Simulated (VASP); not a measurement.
# A vacancy on the Si site in a supercell of SiC (Moissanite 3C), part 4 of 17

Wanted: what a vacancy on the Si site costs in SiC (Moissanite 3C) and how the lattice relaxes round it. The start is a cell from a database of measured crystal structures.

VASP 6.6.1, plane waves and PAW; the level of theory is named at each step.

So far. Step 2 (The host at zero pressure): The run ended after 3 ionic steps, 0.003 eV below its first step, once forces and stress met EDIFFG = -0.02. Step 4 (The supercell without the defect): The perfect cell has a gap of 1.36 eV on this mesh, with its valence-band top at 7.953 eV, and charged states follow.

## (5) Reference Si

This step: PBE; plane waves and PAW (Si) (VASP 6.6.1).

System of this step: Si. Symmetry: Fd-3m, No. 227, cubic system. The conventional cell has a = 5.430 Å, b = 5.430 Å, c = 5.430 Å, α = 90.00°, β = 90.00°, γ = 90.00°. Nearest to Si lie 4 Si at 2.35 Å.

The reference for Si is its crystal, relaxed at the cutoff of the large cell.

The input, INCAR:

```
SYSTEM = Si
PREC = Normal
ENCUT = 400
EDIFF = 1E-05
NELM = 120
ISMEAR = 0
SIGMA = 0.1
LREAL = Auto
ALGO = Fast
GGA = PE
NBANDS = 10
LORBIT = 11
LWAVE = .FALSE.
LCHARG = .FALSE.
LASPH = .TRUE.
IBRION = 2
NSW = 25
ISIF = 3
EDIFFG = -0.02
POTIM = 0.4
```

The input, POSCAR:

```
Si
1.0
    0.0000000000      2.7150000000      2.7150000000
    2.7150000000      0.0000000000      2.7150000000
    2.7150000000      2.7150000000      0.0000000000
Si
2
Direct
    0.0000000000      0.0000000000      0.0000000000
    0.2500000000      0.2500000000      0.2500000000
```

The input, KPOINTS:

```
Automatic mesh
0
Gamma
9 9 9
0 0 0
```

Potentials, in the order of the species: Si (PBE family, release 64).

Command:

```console
$ export OMP_NUM_THREADS=5
$ mpirun -np 1 vasp_std
```

What it wrote:

```text
[banner, memory and clock lines left out]
running    1 mpi-ranks, on    1 nodes
 distrk:  each k-point on    1 cores,    1 groups
 distr:  one band on    1 cores,    1 groups
 Offloading initialized ...    1 GPUs detected
 POSCAR found type information on POSCAR Si
 POSCAR found :  1 types and       2 ions
|                                                                             |
|               ----> ADVICE to this user running VASP <----                  |
|                                                                             |
|     You have a (more or less) 'small supercell' and for smaller cells       |
|     it is recommended to use the reciprocal-space projection scheme!        |
|     The real-space optimization is not efficient for small cells and it     |
|     is also less accurate ...                                               |
|     Therefore, set LREAL=.FALSE. in the INCAR file.                         |
|                                                                             |

 LDA part: xc-table for (Slater+PW92), standard interpolation
 POSCAR, INCAR and KPOINTS ok, starting setup
 FFT: planning ... GRIDC
 FFT: planning ... GRID_SOFT
 FFT: planning ... GRID
 WAVECAR not read
 entering main loop
       N       E                     dE             d eps       ncg     rms          rms(c)
DAV:   1     0.373701311579E+01    0.37370E+01   -0.27905E+03   700   0.493E+02
DAV:   2    -0.106336144257E+02   -0.14371E+02   -0.13963E+02  1002   0.767E+01
DAV:   3    -0.110219546671E+02   -0.38834E+00   -0.38732E+00   858   0.112E+01
DAV:   4    -0.110249720384E+02   -0.30174E-02   -0.30171E-02   888   0.129E+00
DAV:   5    -0.110249972176E+02   -0.25179E-04   -0.25177E-04   876   0.961E-02    0.487E+00
RMM:   6    -0.108998400283E+02    0.12516E+00   -0.43851E-02   700   0.107E+00    0.296E+00
RMM:   7    -0.108426267523E+02    0.57213E-01   -0.97387E-02   700   0.173E+00    0.200E-01
RMM:   8    -0.108441678441E+02   -0.15411E-02   -0.59621E-03   700   0.538E-01    0.720E-02
RMM:   9    -0.108443422730E+02   -0.17443E-03   -0.84270E-04   700   0.199E-01    0.760E-02
RMM:  10    -0.108443966974E+02   -0.54424E-04   -0.17277E-04   700   0.944E-02    0.163E-02
RMM:  11    -0.108444014784E+02   -0.47809E-05   -0.39575E-05   625   0.472E-02
   1 F= -.10844401E+02 E0= -.10844401E+02  d E =-.108444E+02
 curvature:   0.00 expect dE= 0.000E+00 dE for cont linesearch  0.000E+00
 trial: gam= 0.00000 g(F)=  0.924E-46 g(S)=  0.134E-01 ort = 0.000E+00 (trialstep = 0.100E+01)
 search vector abs. value=  0.134E-01
 bond charge predicted
       N       E                     dE             d eps       ncg     rms          rms(c)
DAV:   1    -0.108531205685E+02   -0.87239E-02   -0.15716E-01   754   0.184E+00    0.386E-01
RMM:   2    -0.108503840589E+02    0.27365E-02   -0.19216E-03   700   0.289E-01    0.235E-01
RMM:   3    -0.108489345871E+02    0.14495E-02   -0.17706E-03   700   0.229E-01    0.332E-02
RMM:   4    -0.108489464331E+02   -0.11846E-04   -0.16476E-04   700   0.970E-02    0.401E-02
RMM:   5    -0.108489445238E+02    0.19093E-05   -0.23271E-05   631   0.393E-02
   2 F= -.10848945E+02 E0= -.10848945E+02  d E =-.454305E-02
 trial-energy change:   -0.004543  1 .order   -0.004387   -0.013381    0.004608
 step:   0.7535(harm=  0.7439)  dis= 0.00000  next Energy=   -10.849510 (dE=-0.511E-02)
 bond charge predicted
       N       E                     dE             d eps       ncg     rms          rms(c)
DAV:   1    -0.108498007901E+02   -0.85436E-03   -0.97761E-03   764   0.461E-01    0.922E-02
RMM:   2    -0.108496336236E+02    0.16717E-03   -0.11488E-04   700   0.704E-02    0.562E-02
RMM:   3    -0.108495490978E+02    0.84526E-04   -0.10870E-04   700   0.563E-02    0.862E-03
RMM:   4    -0.108495507078E+02   -0.16100E-05   -0.97148E-06   508   0.232E-02
   3 F= -.10849551E+02 E0= -.10849551E+02  d E =-.514923E-02
 curvature:  -0.37 expect dE=-0.132E-05 dE for cont linesearch -0.132E-05
 trial: gam= 0.00000 g(F)=  0.162E-45 g(S)=  0.355E-05 ort =-0.218E-03 (trialstep = 0.951E+00)
 search vector abs. value=  0.355E-05
 reached required accuracy - stopping structural energy minimisation
```

The job ended after 33 s (1 × NVIDIA H100 80GB HBM3, 81559 MiB with 1 MPI rank of AMD EPYC 7R13 (Zen 3), card shared with another run, shared host; peak memory 1.6 GiB).

OUTCAR, selected parts (step 5):

```text
   k-points           NKPTS =     35   k-points in BZ     NKDIM =     35   number of bands    NBANDS=     10

   ENCUT  =  400.0 eV  29.40 Ry    5.42 a.u.   6.26  6.26  6.26*2*pi/ulx,y,z

   NELECT =       8.0000    total number of electrons

 E-fermi :   5.9271

 k-point     1 :       0.0000    0.0000    0.0000
  band No.  band energies     occupation
      1      -6.1972      2.00000
      2       5.6209      1.99999
      3       5.6209      1.99999
      4       5.6209      1.99999
      5       8.1779      0.00000
      6       8.1779      0.00000
      7       8.1779      0.00000
      8       8.7600      0.00000
      9      13.3325      0.00000
    ...

  Total       -0.0078361     -0.0078361     -0.0078361     -0.0000000     -0.0000000     -0.0000000
  in kB       -0.3071798     -0.3071798     -0.3071798     -0.0000000     -0.0000000     -0.0000000
  external PRESSURE =      -0.3071798 kB  Pullay stress =       0.0000000 kB

 POSITION                                       TOTAL-FORCE (eV/Angst)
 -----------------------------------------------------------------------------------
      0.00000      0.00000      0.00000         0.000000      0.000000      0.000000
      1.36699      1.36699      1.36699        -0.000000     -0.000000     -0.000000
 -----------------------------------------------------------------------------------
    total drift:                                0.000000      0.000000      0.000000

  FREE ENERGIE OF THE ION-ELECTRON SYSTEM (eV)
  ---------------------------------------------------
  free  energy   TOTEN  =       -10.8495507078 eV

  energy  without entropy=      -10.8495506680  energy(sigma->0) =      -10.84955069

[... 2 parts as in an earlier step ...]

[... 14 further parts left out ...]
```

The run keeps the 48 symmetry operations of its start, so it cannot find a distortion of lower symmetry.

Relaxation path:

| step | energy less that of the first step (eV) | largest force (eV/Å) | pressure (GPa) | volume (Å³) |
| --- | --- | --- | --- | --- |
| 1 | 0.0000 | 0.0000 | 1.92 | 40.03 |
| 2 | -0.0045 | 0.0000 | -0.64 | 41.15 |
| 3 | -0.0052 | 0.0000 | -0.03 | 40.87 |

| conventional cell, symmetrised | before | after | change |
| --- | --- | --- | --- |
| a (Å) | 5.430 | 5.468 | +0.7 % |
| b (Å) | 5.430 | 5.468 | +0.7 % |
| c (Å) | 5.430 | 5.468 | +0.7 % |
| volume (Å³/atom) | 20.01 | 20.44 | +2.1 % |

Final coordinates:

```cif
data_structure
_symmetry_space_group_name_H-M 'P 1'
_symmetry_Int_Tables_number 1
_cell_length_a 3.8664
_cell_length_b 3.8664
_cell_length_c 3.8664
_cell_angle_alpha 60.000
_cell_angle_beta 60.000
_cell_angle_gamma 60.000
_cell_volume 40.87
loop_
_atom_site_label
_atom_site_type_symbol
_atom_site_fract_x
_atom_site_fract_y
_atom_site_fract_z
_atom_site_occupancy
Si1 Si 0.00000 0.00000 0.00000 1
Si2 Si 0.25000 0.25000 0.25000 1
```

Numbers from this step:

* electronic cycles: 20
* electrons: 8
* free energy (TOTEN): -10.85 eV
* Fermi energy: 5.927 eV
* gap on the k-mesh: 0.6231 eV
* least direct gap on the k-mesh: 2.557 eV

The run ended after 3 ionic steps, 0.005 eV below its first step, once forces and stress met EDIFFG = -0.02.

Energy at zero smearing: -10.84955 eV.

## (6) Reference C

This step: PBE; plane waves and PAW (C) (VASP 6.6.1).

System of this step: C. It takes space group Fd-3m (No. 227, cubic). The conventional cell has a = 3.570 Å, b = 3.570 Å, c = 3.570 Å, α = 90.00°, β = 90.00°, γ = 90.00°. Nearest to C lie 4 C at 1.55 Å.

C is not exchanged here; its energy serves the host's formation enthalpy.

INCAR: that of step 5 with these lines changed.

```diff
@@ -1,2 +1,2 @@
-SYSTEM = Si
+SYSTEM = C
 PREC = Normal
```

The input, POSCAR:

```
C
1.0
    0.0000000000      1.7850000000      1.7850000000
    1.7850000000      0.0000000000      1.7850000000
    1.7850000000      1.7850000000      0.0000000000
C
2
Direct
    0.0000000000      0.0000000000      0.0000000000
    0.2500000000      0.2500000000      0.2500000000
```

The input, KPOINTS:

```
Automatic mesh
0
Gamma
13 13 13
0 0 0
```

PAW data sets: C (PBE family, release 64).

What it wrote:

```text
[banner, memory and clock lines left out]
running    1 mpi-ranks, on    1 nodes
 distrk:  each k-point on    1 cores,    1 groups
 distr:  one band on    1 cores,    1 groups
 Offloading initialized ...    1 GPUs detected
 POSCAR found type information on POSCAR C
 POSCAR found :  1 types and       2 ions
 [... a notice as in an earlier step ...]

 LDA part: xc-table for (Slater+PW92), standard interpolation
 POSCAR, INCAR and KPOINTS ok, starting setup
 FFT: planning ... GRIDC
 FFT: planning ... GRID_SOFT
 FFT: planning ... GRID
 WAVECAR not read
 entering main loop
       N       E                     dE             d eps       ncg     rms          rms(c)
DAV:   1    -0.330144762740E+01   -0.33014E+01   -0.41886E+03  1754   0.636E+02
DAV:   2    -0.185452966757E+02   -0.15244E+02   -0.14552E+02  2302   0.107E+02
DAV:   3    -0.188203501685E+02   -0.27505E+00   -0.27462E+00  1984   0.114E+01
DAV:   4    -0.188208212334E+02   -0.47106E-03   -0.47105E-03  1814   0.551E-01
DAV:   5    -0.188208216914E+02   -0.45809E-06   -0.45808E-06  1908   0.167E-02    0.558E+00
RMM:   6    -0.183531571661E+02    0.46766E+00   -0.18379E-01  1680   0.319E+00    0.333E+00
RMM:   7    -0.181945668189E+02    0.15859E+00   -0.27381E-01  1680   0.412E+00    0.741E-01
RMM:   8    -0.181966539673E+02   -0.20871E-02   -0.91563E-03  1680   0.989E-01    0.619E-02
RMM:   9    -0.181967210222E+02   -0.67055E-04   -0.56995E-04  1677   0.237E-01    0.256E-02
RMM:  10    -0.181967284058E+02   -0.73835E-05   -0.54819E-05  1645   0.633E-02
   1 F= -.18196728E+02 E0= -.18196728E+02  d E =-.181967E+02
 curvature:   0.00 expect dE= 0.000E+00 dE for cont linesearch  0.000E+00
 trial: gam= 0.00000 g(F)=  0.594E-44 g(S)=  0.283E-02 ort = 0.000E+00 (trialstep = 0.100E+01)
 search vector abs. value=  0.283E-02
 bond charge predicted
       N       E                     dE             d eps       ncg     rms          rms(c)
DAV:   1    -0.181976196367E+02   -0.89861E-03   -0.44062E-02  1876   0.180E+00    0.192E-01
RMM:   2    -0.181971374744E+02    0.48216E-03   -0.41967E-04  1680   0.182E-01    0.108E-01
RMM:   3    -0.181969332048E+02    0.20427E-03   -0.23679E-04  1680   0.120E-01    0.100E-02
RMM:   4    -0.181969340215E+02   -0.81668E-06   -0.98497E-06  1241   0.332E-02
   2 F= -.18196934E+02 E0= -.18196934E+02  d E =-.205616E-03
 trial-energy change:   -0.000206  1 .order   -0.000089   -0.002829    0.002652
 step:   0.5479(harm=  0.5162)  dis= 0.00000  next Energy=   -18.197523 (dE=-0.794E-03)
 bond charge predicted
       N       E                     dE             d eps       ncg     rms          rms(c)
DAV:   1    -0.181976800031E+02   -0.74680E-03   -0.87760E-03  1824   0.801E-01    0.858E-02
RMM:   2    -0.181975840805E+02    0.95923E-04   -0.81961E-05  1678   0.796E-02    0.481E-02
RMM:   3    -0.181975419321E+02    0.42148E-04   -0.47319E-05  1657   0.537E-02    0.421E-03
RMM:   4    -0.181975418305E+02    0.10164E-06   -0.19685E-06   974   0.148E-02
   3 F= -.18197542E+02 E0= -.18197542E+02  d E =-.813425E-03
 curvature:  -0.26 expect dE=-0.646E-06 dE for cont linesearch -0.646E-06
 trial: gam= 0.00000 g(F)=  0.682E-44 g(S)=  0.251E-05 ort =-0.843E-04 (trialstep = 0.910E+00)
 search vector abs. value=  0.251E-05
 reached required accuracy - stopping structural energy minimisation
```

Elapsed: 53 s, on 1 × NVIDIA H100 80GB HBM3, 81559 MiB with 1 MPI rank; peak memory 1.6 GiB.

Parts of OUTCAR (step 6):

```text
   k-points           NKPTS =     84   k-points in BZ     NKDIM =     84   number of bands    NBANDS=     10

   ENCUT  =  400.0 eV  29.40 Ry    5.42 a.u.   4.12  4.12  4.12*2*pi/ulx,y,z

   NELECT =       8.0000    total number of electrons

 E-fermi :  10.2055

 k-point     1 :       0.0000    0.0000    0.0000
  band No.  band energies     occupation
      1     -11.7462      2.00000
      2       9.8119      2.00000
      3       9.8130      2.00000
      4       9.8130      2.00000
      5      15.4107      0.00000
      6      15.4126      0.00000
      7      15.4126      0.00000
      8      23.2151      0.00000
      9      29.1440      0.00000
    ...

  Total        0.0065901      0.0065901      0.0065901      0.0000000      0.0000000     -0.0000000
  in kB        0.9347754      0.9347754      0.9347754      0.0000000      0.0000000     -0.0000000
  external PRESSURE =       0.9347754 kB  Pullay stress =       0.0000000 kB

 POSITION                                       TOTAL-FORCE (eV/Angst)
 -----------------------------------------------------------------------------------
      0.00000      0.00000      0.00000         0.000000      0.000000      0.000000
      0.89041      0.89041      0.89041        -0.000000     -0.000000     -0.000000
 -----------------------------------------------------------------------------------
    total drift:                                0.000000     -0.000000     -0.000000

  FREE ENERGIE OF THE ION-ELECTRON SYSTEM (eV)
  ---------------------------------------------------
  free  energy   TOTEN  =       -18.1975418305 eV

  energy  without entropy=      -18.1975418305  energy(sigma->0) =      -18.19754183

[... 3 parts as in an earlier step ...]

[... 13 further parts left out ...]
```

CONTCAR:

```
C
    1.000000000000000
     0.0000000000000000    1.7808280640900356    1.7808280640900356
     1.7808280640900356   -0.0000000000000000    1.7808280640900356
     1.7808280640900356    1.7808280640900356    0.0000000000000000
  C
     2
Direct
     0.0000000000000000    0.0000000000000000    0.0000000000000000
     0.2500000000000000    0.2500000000000000    0.2500000000000000
```

Step by step:

| step | energy less that of the first step (eV) | largest force (eV/Å) | pressure (GPa) | volume (Å³) |
| --- | --- | --- | --- | --- |
| 1 | 0.0000 | 0.0000 | -3.11 | 11.37 |
| 2 | -0.0002 | 0.0000 | 2.96 | 11.23 |
| 3 | -0.0008 | 0.0000 | 0.09 | 11.30 |

| conventional cell, symmetrised | before | after | change |
| --- | --- | --- | --- |
| a (Å) | 3.570 | 3.562 | -0.2 % |
| b (Å) | 3.570 | 3.562 | -0.2 % |
| c (Å) | 3.570 | 3.562 | -0.2 % |
| volume (Å³/atom) | 5.69 | 5.65 | -0.7 % |

The relaxed structure:

```
C
1.0
     0.00000    1.78083    1.78083
     1.78083    0.00000    1.78083
     1.78083    1.78083    0.00000
C
2
Direct
  0.00000 0.00000 0.00000
  0.25000 0.25000 0.25000
```

Numbers from this step:

```
electronic cycles              : 18
free energy (TOTEN)            : -18.20 eV
Fermi energy                   : 10.21 eV
gap on the k-mesh              : 4.131 eV
least direct gap on the k-mesh : 5.598 eV
```

The run ended after 3 ionic steps, 0.001 eV below its first step, once forces and stress met EDIFFG = -0.02.

Energy at zero smearing: -18.19754 eV.

[end of part 4 of 17]

[Lines on the potential files, build, host, timing and source positions are cut from VASP's logs without a mark.]

[Logs are printed without paths, hosts, clocks, repeated set-up lines and the standing remarks that a program may print on its own settings, such as how far it seeks lower states.]

[Hosts, paths, dates, database ids (printed as entryN), source tags and the programs' standing remarks are cut or masked in the printed files.]

[In band tables of VASP the shares of atoms and orbitals are scaled to a sum of 1 inside the atoms' spheres.]

[Runs that stopped without an error message from VASP are left out.]
